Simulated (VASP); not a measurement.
# Sb in VASP: notebook

The runs below take Sb through relaxation of the atoms, with PBEsol.

Everything below comes from runs of VASP 6.6.1. Logs are shortened: lines on timing, memory, paths and dates and some standing lists are left out, and cuts for length are marked.

### Step 1. The cell of the first run

The cell holds a slab with vacuum, 5 atoms: a = 3.334 Å, b = 3.334 Å, c = 25.430 Å, α = 90.00°, β = 90.00°, γ = 90.00°.

### Step 2. Relaxation of the atoms, PBEsol

INCAR

```
SYSTEM = Sb
PREC     = Accurate       ! precision mode
ENCUT    = 520            ! plane-wave cutoff, eV
EDIFF    = 1E-6           ! SCF threshold, eV
ISMEAR   = -1             ! smearing method
SIGMA    = 0.1            ! smearing width, eV
LREAL    = .FALSE.        ! projectors in reciprocal space
LASPH    = .TRUE.         ! aspherical terms in the spheres
NELM     = 80             ! most SCF steps
ALGO     = Normal         ! electronic algorithm
ISIF     = 2              ! what is computed and relaxed
LWAVE    = .FALSE.        ! write WAVECAR
LCHARG   = .FALSE.        ! write CHGCAR
LDIPOL   = .TRUE.       
IDIPOL   = 3            
DIPOL    = 0.5 0.5 0.500
GGA      = PS             ! functional
IBRION   = 2              ! ionic algorithm
NSW      = 32             ! ionic steps
EDIFFG   = -0.01          ! ionic threshold
```

KPOINTS

```
regular mesh
0
G
  11 11 1
  0 0 0
```

POSCAR

```
Sb
1.0
    3.3338465348      0.0000000000      0.0000000000
    0.0000000000      3.3338465348      0.0000000000
    0.0000000000      0.0000000000     25.4295000000
Sb
5
Direct
    0.0000000000      0.0000000000      0.3238290359
    0.5000000000      0.5000000000      0.4057516830
    0.0000000000      0.0000000000      0.4999999047
    0.5000000000      0.5000000000      0.5942483405
    0.0000000000      0.0000000000      0.6761710359
```

Potentials or basis: VASP PAW PBE potentials, release 64 (Sb).

Launch:

```
> cat potpaw_PBE.64/Sb/POTCAR > POTCAR
> mpirun -np 1 vasp_std > vasp.out
```

OUTCAR:

```text
SYSTEM = Sb
   PREC = Accurate
   ENCUT = 520
   EDIFF = 1E-6
   ISMEAR = -1
   LREAL = .FALSE.
   LASPH = .TRUE.
   NELM = 80
   ISIF = 2
   GGA = PS
   IBRION = 2
   NSW = 32
   EDIFFG = -0.01

 ion  position               nearest neighbor table
   1  0.000  0.000  0.324-   2 3.15   2 3.15   2 3.15   2 3.15
   2  0.500  0.500  0.406-   1 3.15   1 3.15   1 3.15   1 3.15   3 3.36   3 3.36   3 3.36   3 3.36

   3  0.000  0.000  0.500-   2 3.36   2 3.36   2 3.36   2 3.36   4 3.36   4 3.36   4 3.36   4 3.36

   4  0.500  0.500  0.594-   5 3.15   5 3.15   5 3.15   5 3.15   3 3.36   3 3.36   3 3.36   3 3.36

   5  0.000  0.000  0.676-   4 3.15   4 3.15   4 3.15   4 3.15

  LATTYP: Found a simple tetragonal cell.
 ALAT       =     3.3338465348
 C/A-ratio  =     7.6276756397

  Lattice vectors:

 A1 = (   3.3338465348,   0.0000000000,   0.0000000000)
 A2 = (   0.0000000000,   3.3338465348,   0.0000000000)
 A3 = (   0.0000000000,   0.0000000000,  25.4295000000)

Analysis of symmetry for initial positions (statically):
=====================================================================
 Subroutine PRICEL returns:
 Original cell was already a primitive cell.

 Routine SETGRP: Setting up the symmetry group for a
 simple tetragonal supercell.

 Subroutine GETGRP returns: Found 16 space group operations
 (whereof 16 operations were pure point group operations)
 out of a pool of 16 trial point group operations.

The static configuration has the point symmetry D_4h.

Analysis of symmetry for dynamics (positions and initial velocities):
=====================================================================
 Subroutine PRICEL returns:
 Original cell was already a primitive cell.

 Routine SETGRP: Setting up the symmetry group for a
 simple tetragonal supercell.

 Subroutine GETGRP returns: Found 16 space group operations
 (whereof 16 operations were pure point group operations)
 out of a pool of 16 trial point group operations.

The dynamic configuration has the point symmetry D_4h.

 Subroutine INISYM returns: Found 16 space group operations
 (whereof 16 operations are pure point group operations),
 and found     1 'primitive' translations
[... 120 lines left out ...]
  Thomas-Fermi vector in A             =   1.821139
   LORBIT       =      0    0 simple, 1 ext, 2 COOP (PROOUT), +10 PAW based schemes
   GGA     = PS    functional components
   LHFCALC =     F    Hartree Fock is set to
   AEXX    =    0.0000 exact exchange contribution
   IVDW    =     0    specifies the selected vdW correction
   LEPSILON=     F    determine dielectric tensor
   LRPA    =     F    only Hartree local field effects (RPA)
 conjugate gradient relaxation of ions
 non-spin polarized calculation
  energy-cutoff  :      520.00
  volume of cell :      282.64
 maximum number of plane-waves:      7642
 NGX is ok and might be reduce to    28
   NGX = 13   NGY = 13   NGZ = 95

--------------------------------------- Ionic step        1  -------------------------------------------

 number of electron      25.0000002 magnetization

 Free energy of the ion-electron system (eV)
  ---------------------------------------------------
  ext. energy  EPLUGINS =         0.00000000
  ---------------------------------------------------
  free energy    TOTEN  =       -20.99747578 eV

  energy without entropy =      -20.89904800  energy(sigma->0) =      -20.94826189

------------------------ aborting loop because EDIFF is reached ----------------------------------------

  FORCE on cell =-STRESS in cart. coord.  units (eV):
  Direction    XX          YY          ZZ          XY          YZ          ZX
  --------------------------------------------------------------------------------------
  -------------------------------------------------------------------------------------
  Total        0.8953586      0.8953586     -0.1126002      0.0000000      0.0000000     -0.0000000
  in kB        5.0754967      5.0754967     -0.6382938      0.0000000      0.0000000     -0.0000000
  external PRESSURE =       3.1708999 kB  Pullay stress =       0.0000000 kB
[... 98 lines left out ...]
  FREE ENERGIE OF THE ION-ELECTRON SYSTEM (eV)
  ---------------------------------------------------
  free  energy   TOTEN  =       -20.9979155618 eV

  energy  without entropy=      -20.8988237940  energy(sigma->0) =      -20.94836968

 dipolmoment           0.000000      0.000000      0.000000 electrons x Angstroem

[... ionic steps 4 to 8 ...]

--------------------------------------- Ionic step        9  -------------------------------------------

 number of electron      25.0000003 magnetization

------------------------ aborting loop because EDIFF is reached ----------------------------------------
[... 73 lines left out ...]
--------------------------------------- Ionic step       11  -------------------------------------------

 number of electron      25.0000002 magnetization

 dipolmoment           0.000000      0.000000     -0.000000 electrons x Angstroem

 Free energy of the ion-electron system (eV)
  ---------------------------------------------------
  ext. energy  EPLUGINS =         0.00000000
  ---------------------------------------------------
  free energy    TOTEN  =       -20.99895666 eV

  energy without entropy =      -20.90153214  energy(sigma->0) =      -20.95024440

 E-fermi :   1.8254     XC(G=0):  -5.3418

 val. band max:        1.8098373686   @ k =   0.4545   0.2727   0.0000
 cond. band min:       1.8714806997   @ k =   0.1818   0.0909   0.0000
 fundamental gap:      0.0616433311
 Fermi energy:         1.8253756475

 k-point     1 :       0.0000    0.0000    0.0000
  band No.  band energies     occupation
      1     -11.5012      2.00000
      2     -11.0466      2.00000
      3      -9.5556      2.00000
      4      -7.6732      2.00000
      5      -6.1748      2.00000
      6      -2.3715      2.00000
[... 378 lines left out ...]
      5      -5.5095      2.00000
      6      -3.3384      2.00000
[... 8 lines left out ...]
     15       0.9497      1.99969
     16       1.1044      1.99852

------------------------ aborting loop because EDIFF is reached ----------------------------------------

 vacuum level on the upper side and lower side of the slab       (xc-potential included)        -0.009        -0.009

  FORCE on cell =-STRESS in cart. coord.  units (eV):
  Direction    XX          YY          ZZ          XY          YZ          ZX
  --------------------------------------------------------------------------------------
  -------------------------------------------------------------------------------------
  Total        1.1824094      1.1824094      0.0190450      0.0000000      0.0000000      0.0000000
  in kB        6.7026944      6.7026944      0.1079599      0.0000000      0.0000000      0.0000000
  external PRESSURE =       4.5044496 kB  Pullay stress =       0.0000000 kB
[... 20 lines left out ...]
  FREE ENERGIE OF THE ION-ELECTRON SYSTEM (eV)
  ---------------------------------------------------
  free  energy   TOTEN  =       -20.9989566564 eV

  energy  without entropy=      -20.9015321401  energy(sigma->0) =      -20.95024440

 reached required accuracy - stopping structural energy minimisation

 vacuum level on the upper side and lower side of the slab         6.014         6.014
```

CONTCAR:

```text
Sb
   1.00000000000000
     3.3338465348000001    0.0000000000000000    0.0000000000000000
     0.0000000000000000    3.3338465348000001    0.0000000000000000
     0.0000000000000000    0.0000000000000000   25.4295000000000009
  Sb
     5
Direct
     1.0000000000000000    0.0000000000000000    0.3250151988529594
     0.5000000000000000    0.5000000000000000    0.4072069190885633
     0.0000000000000000    0.0000000000000000    0.4999999046999974
     0.5000000000000000    0.5000000000000000    0.5927931044114368
     1.0000000000000000    0.0000000000000000    0.6749848729470360

  0.00000000E+00  0.00000000E+00  0.00000000E+00
  0.00000000E+00  0.00000000E+00  0.00000000E+00
  0.00000000E+00  0.00000000E+00  0.00000000E+00
  0.00000000E+00  0.00000000E+00  0.00000000E+00
  0.00000000E+00  0.00000000E+00  0.00000000E+00
```

Run time: 11 min. Hardware: 1 thread of Intel Xeon Platinum 8488C (Sapphire Rapids), shared host; peak memory 0.44 GiB.

What came out:

```
Free energy                  : -20.9990 eV
Energy gained by relaxing    : 0.3 meV/atom
Ionic steps                  : 11
Largest force after relaxing : 0.009 eV/Å
```

Forces in eV/Å, atoms in the order of the input:
```
Sb   0.000  0.000 -0.007
Sb   0.000  0.000  0.009
Sb   0.000  0.000  0.000
Sb   0.000  0.000 -0.009
Sb   0.000  0.000  0.007
```

Step by step:
| step | energy change (eV) | largest force (eV/Å) | pressure (GPa) |
| --- | --- | --- | --- |
| 1 | 0.0000 | 0.0390 | 0.32 |
| 2 | -0.0001 | 0.0345 | 0.31 |
| 3 | -0.0004 | 0.0192 | 0.28 |
| 4 | -0.0004 | 0.0399 | 0.23 |
| 5 | -0.0005 | 0.0227 | 0.26 |
| 6 | -0.0006 | 0.0219 | 0.27 |
| 7 | -0.0009 | 0.0198 | 0.30 |
| 8 | -0.0013 | 0.0156 | 0.35 |
| 9 | -0.0012 | 0.0257 | 0.47 |
| 10 | -0.0014 | 0.0125 | 0.40 |
| 11 | -0.0015 | 0.0091 | 0.45 |

Final structure:
```
CELL_PARAMETERS angstrom
3.33385 0.00000 0.00000
0.00000 3.33385 0.00000
0.00000 0.00000 25.42950
ATOMIC_POSITIONS crystal
Sb 0.00000 0.00000 0.32502
Sb 0.50000 0.50000 0.40721
Sb 0.00000 0.00000 0.50000
Sb 0.50000 0.50000 0.59279
Sb 0.00000 0.00000 0.67498
```

Caveat: the highest band isn't always empty, so the run may have too few bands; the PAW data sets were made with another functional, which shifts forces and pressure a little; spin-orbit coupling is left out, which moves the levels of the heavy elements.

### Step 3. Relaxation of the atoms, PBEsol

INCAR

```
  ALGO = Normal
  DIPOL = 0.5 0.5 0.500
  EDIFF = 1E-7
  EDIFFG = -0.01
  ENCUT = 520
  GGA = PS
  IBRION = 2
  IDIPOL = 3
  ISIF = 2
  ISMEAR = -1
  LASPH = True
  LCHARG = False
  LDIPOL = True
  LREAL = False
  LWAVE = False
  NELM = 60
  NSW = 60
  PREC = Accurate
  SIGMA = 0.1
```

KPOINTS

```
k-points
0
Gamma
  11 11 1
```

POSCAR

```
Sb
1.0
    3.3338465348      0.0000000000      0.0000000000
    0.0000000000      3.3338465348      0.0000000000
    0.0000000000      0.0000000000     25.4295000000
Sb
5
Direct
    0.0000000000      0.0000000000      0.3145944285
    0.5000000000      0.5000000000      0.4072972140
    0.0000000000      0.0000000000      0.5000000000
    0.5000000000      0.5000000000      0.5927027860
    0.0000000000      0.0000000000      0.6854055715
```

Potentials or basis: VASP PAW PBE potentials, release 64 (Sb).

Launch:

```
> cat potpaw_PBE.64/Sb/POTCAR > POTCAR
> mpirun -np 1 vasp_std > vasp.out
```

OUTCAR:

```text
EDIFF = 1E-7
   EDIFFG = -0.01
   ENCUT = 520
   GGA = PS
   IBRION = 2
   ISIF = 2
   ISMEAR = -1
   LASPH = True
   LREAL = False
   NELM = 60
   NSW = 60
   PREC = Accurate

 ion  position               nearest neighbor table
   1  0.000  0.000  0.315-   2 3.33   2 3.33   2 3.33   2 3.33
   2  0.500  0.500  0.407-   1 3.33   1 3.33   1 3.33   1 3.33   3 3.33   3 3.33   3 3.33   3 3.33

   3  0.000  0.000  0.500-   2 3.33   4 3.33   2 3.33   4 3.33   2 3.33   4 3.33   2 3.33   4 3.33

   4  0.500  0.500  0.593-   5 3.33   5 3.33   5 3.33   5 3.33   3 3.33   3 3.33   3 3.33   3 3.33

   5  0.000  0.000  0.685-   4 3.33   4 3.33   4 3.33   4 3.33

  LATTYP: Found a simple tetragonal cell.
 ALAT       =     3.3338465348
 C/A-ratio  =     7.6276756397

  Lattice vectors:

 A1 = (   3.3338465348,   0.0000000000,   0.0000000000)
 A2 = (   0.0000000000,   3.3338465348,   0.0000000000)
 A3 = (   0.0000000000,   0.0000000000,  25.4295000000)

Analysis of symmetry for initial positions (statically):
=====================================================================
 Subroutine PRICEL returns:
 Original cell was already a primitive cell.

 Routine SETGRP: Setting up the symmetry group for a
 simple tetragonal supercell.

 Subroutine GETGRP returns: Found 16 space group operations
 (whereof 16 operations were pure point group operations)
 out of a pool of 16 trial point group operations.

The static configuration has the point symmetry D_4h.

Analysis of symmetry for dynamics (positions and initial velocities):
=====================================================================
 Subroutine PRICEL returns:
 Original cell was already a primitive cell.

 Routine SETGRP: Setting up the symmetry group for a
 simple tetragonal supercell.
[... 159 lines left out ...]

  FORCE on cell =-STRESS in cart. coord.  units (eV):
  Direction    XX          YY          ZZ          XY          YZ          ZX
  --------------------------------------------------------------------------------------
  -------------------------------------------------------------------------------------
  Total       -2.2571893     -2.2571893     -1.8965789      0.0000000      0.0000000      0.0000000
  in kB      -12.7952726    -12.7952726    -10.7510891      0.0000000      0.0000000      0.0000000
  external PRESSURE =     -12.1138781 kB  Pullay stress =       0.0000000 kB
[... 98 lines left out ...]
  FREE ENERGIE OF THE ION-ELECTRON SYSTEM (eV)
  ---------------------------------------------------
  free  energy   TOTEN  =       -20.9501920867 eV

  energy  without entropy=      -20.8282035803  energy(sigma->0) =      -20.88919783

[... ionic steps 4 to 14 ...]

--------------------------------------- Ionic step       15  -------------------------------------------

 number of electron      25.0000001 magnetization

------------------------ aborting loop because EDIFF is reached ----------------------------------------
[... 67 lines left out ...]
  FREE ENERGIE OF THE ION-ELECTRON SYSTEM (eV)
  ---------------------------------------------------
  free  energy   TOTEN  =       -20.9989062651 eV

  energy  without entropy=      -20.9006339247  energy(sigma->0) =      -20.94977009

 dipolmoment           0.000000      0.000000      0.000000 electrons x Angstroem

--------------------------------------- Ionic step       17  -------------------------------------------

 number of electron      25.0000002 magnetization

 dipolmoment           0.000000      0.000000     -0.000000 electrons x Angstroem

 Free energy of the ion-electron system (eV)
  ---------------------------------------------------
  ext. energy  EPLUGINS =         0.00000000
  ---------------------------------------------------
  free energy    TOTEN  =       -20.99896585 eV

  energy without entropy =      -20.90103698  energy(sigma->0) =      -20.95000142

 E-fermi :   1.8248     XC(G=0):  -5.3433

 val. band max:        1.8074300508   @ k =   0.4545   0.2727   0.0000
 cond. band min:       1.8731049614   @ k =   0.1818   0.0909   0.0000
 fundamental gap:      0.0656749106
 Fermi energy:         1.8247548714

 k-point     1 :       0.0000    0.0000    0.0000
  band No.  band energies     occupation
      1     -11.4945      2.00000
      2     -11.0339      2.00000
      3      -9.5525      2.00000
      4      -7.6804      2.00000
      5      -6.1811      2.00000
      6      -2.3759      2.00000
[... 378 lines left out ...]
      5      -5.5067      2.00000
      6      -3.3318      2.00000
[... 8 lines left out ...]
     15       0.9517      1.99968
     16       1.1052      1.99850

------------------------ aborting loop because EDIFF is reached ----------------------------------------

 vacuum level on the upper side and lower side of the slab       (xc-potential included)        -0.007        -0.007

  FORCE on cell =-STRESS in cart. coord.  units (eV):
  Direction    XX          YY          ZZ          XY          YZ          ZX
  --------------------------------------------------------------------------------------
  -------------------------------------------------------------------------------------
  Total        1.1100098      1.1100098     -0.0417944      0.0000000      0.0000000      0.0000000
  in kB        6.2922846      6.2922846     -0.2369188      0.0000000      0.0000000      0.0000000
  external PRESSURE =       4.1158834 kB  Pullay stress =       0.0000000 kB
[... 20 lines left out ...]
  FREE ENERGIE OF THE ION-ELECTRON SYSTEM (eV)
  ---------------------------------------------------
  free  energy   TOTEN  =       -20.9989658545 eV

  energy  without entropy=      -20.9010369811  energy(sigma->0) =      -20.95000142

 reached required accuracy - stopping structural energy minimisation

 vacuum level on the upper side and lower side of the slab         6.014         6.014
```

OSZICAR:

```text
N       E                     dE             d eps       ncg     rms          rms(c)
DAV:   1     0.159181703166E+03    0.15918E+03   -0.78905E+03   672   0.112E+03
DAV:   2    -0.806389135779E+01   -0.16725E+03   -0.16281E+03   968   0.186E+02
DAV:   3    -0.202878196263E+02   -0.12224E+02   -0.12100E+02   840   0.597E+01
DAV:   4    -0.209353224157E+02   -0.64750E+00   -0.62182E+00  1008   0.125E+01
[... 209 lines left out ...]
DAV:   4    -0.209989651270E+02   -0.29883E-06   -0.78422E-06   792   0.172E-02    0.283E-03
DAV:   5    -0.209989654467E+02   -0.31969E-06   -0.19212E-06  1072   0.658E-03    0.204E-03
DAV:   6    -0.209989656668E+02   -0.22017E-06   -0.46349E-07   760   0.340E-03    0.744E-04
DAV:   7    -0.209989658318E+02   -0.16498E-06   -0.49783E-08   472   0.150E-03    0.268E-04
DAV:   8    -0.209989658545E+02   -0.22715E-07   -0.10701E-08   424   0.742E-04
  17 F= -.20998966E+02 E0= -.20950001E+02  d E =-.698428E-03
```

CONTCAR:

```text
Sb
   1.00000000000000
     3.3338465348000001    0.0000000000000000    0.0000000000000000
     0.0000000000000000    3.3338465348000001    0.0000000000000000
     0.0000000000000000    0.0000000000000000   25.4295000000000009
  Sb
     5
Direct
     0.0000000000000000    1.0000000000000000    0.3248392863415979
     0.5000000000000000    0.5000000000000000    0.4072462192191216
     0.0000000000000000    0.0000000000000000    0.5000000000000000
     0.5000000000000000    0.5000000000000000    0.5927537807808786
     0.0000000000000000    1.0000000000000000    0.6751607136584024

  0.00000000E+00  0.00000000E+00  0.00000000E+00
  0.00000000E+00  0.00000000E+00  0.00000000E+00
  0.00000000E+00  0.00000000E+00  0.00000000E+00
  0.00000000E+00  0.00000000E+00  0.00000000E+00
  0.00000000E+00  0.00000000E+00  0.00000000E+00
```

It took 21 min on 1 thread of Oxide Virtual Turin-like, shared host; peak memory 0.41 GiB.

What came out:

| Property | Result |
| --- | --- |
| Free energy | -20.9990 eV |
| Energy gained by relaxing | 22.0 meV/atom |
| Ionic steps | 17 |
| Largest force after relaxing | 0.005 eV/Å |

Forces in eV/Å, atoms in the order of the input:
```
Sb   0.000  0.000  0.005
Sb   0.000  0.000 -0.003
Sb   0.000  0.000  0.000
Sb   0.000  0.000  0.003
Sb   0.000  0.000 -0.005
```

The path:
```tsv
step	energy change (eV)	largest force (eV/Å)	pressure (GPa)
1	0.0000	0.3383	-1.21
2	-0.0177	0.3186	-1.13
3	-0.0614	0.2514	-0.82
4	-0.1013	0.0531	0.06
5	-0.1014	0.0412	0.02
6	-0.1022	0.0373	0.04
7	-0.1042	0.0319	0.12
8	-0.1063	0.0355	0.28
9	-0.1066	0.0493	0.34
10	-0.1080	0.0434	0.30
11	-0.1081	0.0678	0.20
12	-0.1091	0.0247	0.25
13	-0.1092	0.0309	0.24
14	-0.1095	0.0350	0.27
15	-0.1095	0.0373	0.29
16	-0.1102	0.0123	0.39
17	-0.1102	0.0054	0.41
```

Final structure:
```
Sb
1.0
     3.33385    0.00000    0.00000
     0.00000    3.33385    0.00000
     0.00000    0.00000   25.42950
Sb
5
Direct
  0.00000 0.00000 0.32484
  0.50000 0.50000 0.40725
  0.00000 0.00000 0.50000
  0.50000 0.50000 0.59275
  0.00000 0.00000 0.67516
```

Levels at points of the mesh, in eV from the Fermi level:
| k point | band 9 | band 10 | band 11 | band 12 | band 13 | band 14 |
| --- | --- | --- | --- | --- | --- | --- |
| (0.00, 0.00, 0.00) | 0.23 | 0.25 | 0.73 | 0.73 | 2.26 | 2.26 |

Caveat: the highest band isn't always empty, so the run may have too few bands; the PAW data sets were made with another functional, which shifts forces and pressure a little; spin-orbit coupling is left out, which moves the levels of the heavy elements.

A closer look at the VASP input:

There is a warning in the output of the VASP runs behind these results:

```
Your highest band is occupied at some k-points! Unless you are
performing a calculation for an insulator or semiconductor, without
unoccupied bands, you have included TOO FEW BANDS!! Please increase
the parameter NBANDS in file INCAR to ensure that the highest band
is unoccupied at all k-points. It is always recommended to include
a few unoccupied bands to accelerate the convergence of
molecular-dynamics runs (even for insulators or semiconductors),
since the presence of unoccupied bands improves wavefunction
prediction and helps to suppress 'band-crossings'.
```

With so few bands the highest one wasn't always empty. A run without an empty band can't tell whether further states should be occupied, and if they should, its results are off.

The runs in the next table were repeated with the change shown and all else as before. The warning no longer appears.

| run | change | quantity | first run | second run |
| --- | --- | --- | --- | --- |
| Sb, PBEsol, 11×11×1 mesh, EDIFF 1e-06, NSW 32 | NBANDS default → 23 | pressure (GPa) | 0.45 | 0.26 |
| Sb, PBEsol, 11×11×1 mesh, EDIFF 1e-07, NSW 60 | NBANDS default → 23 | pressure (GPa) | 0.41 | 0.24 |

The changes in the table are small in absolute terms, which could only be known by checking.

All runs used VASP 6.6.1, the later ones in a build with local bug fixes. The second runs took 268 s to 16 min each on one core of an Intel Xeon, on a shared host.
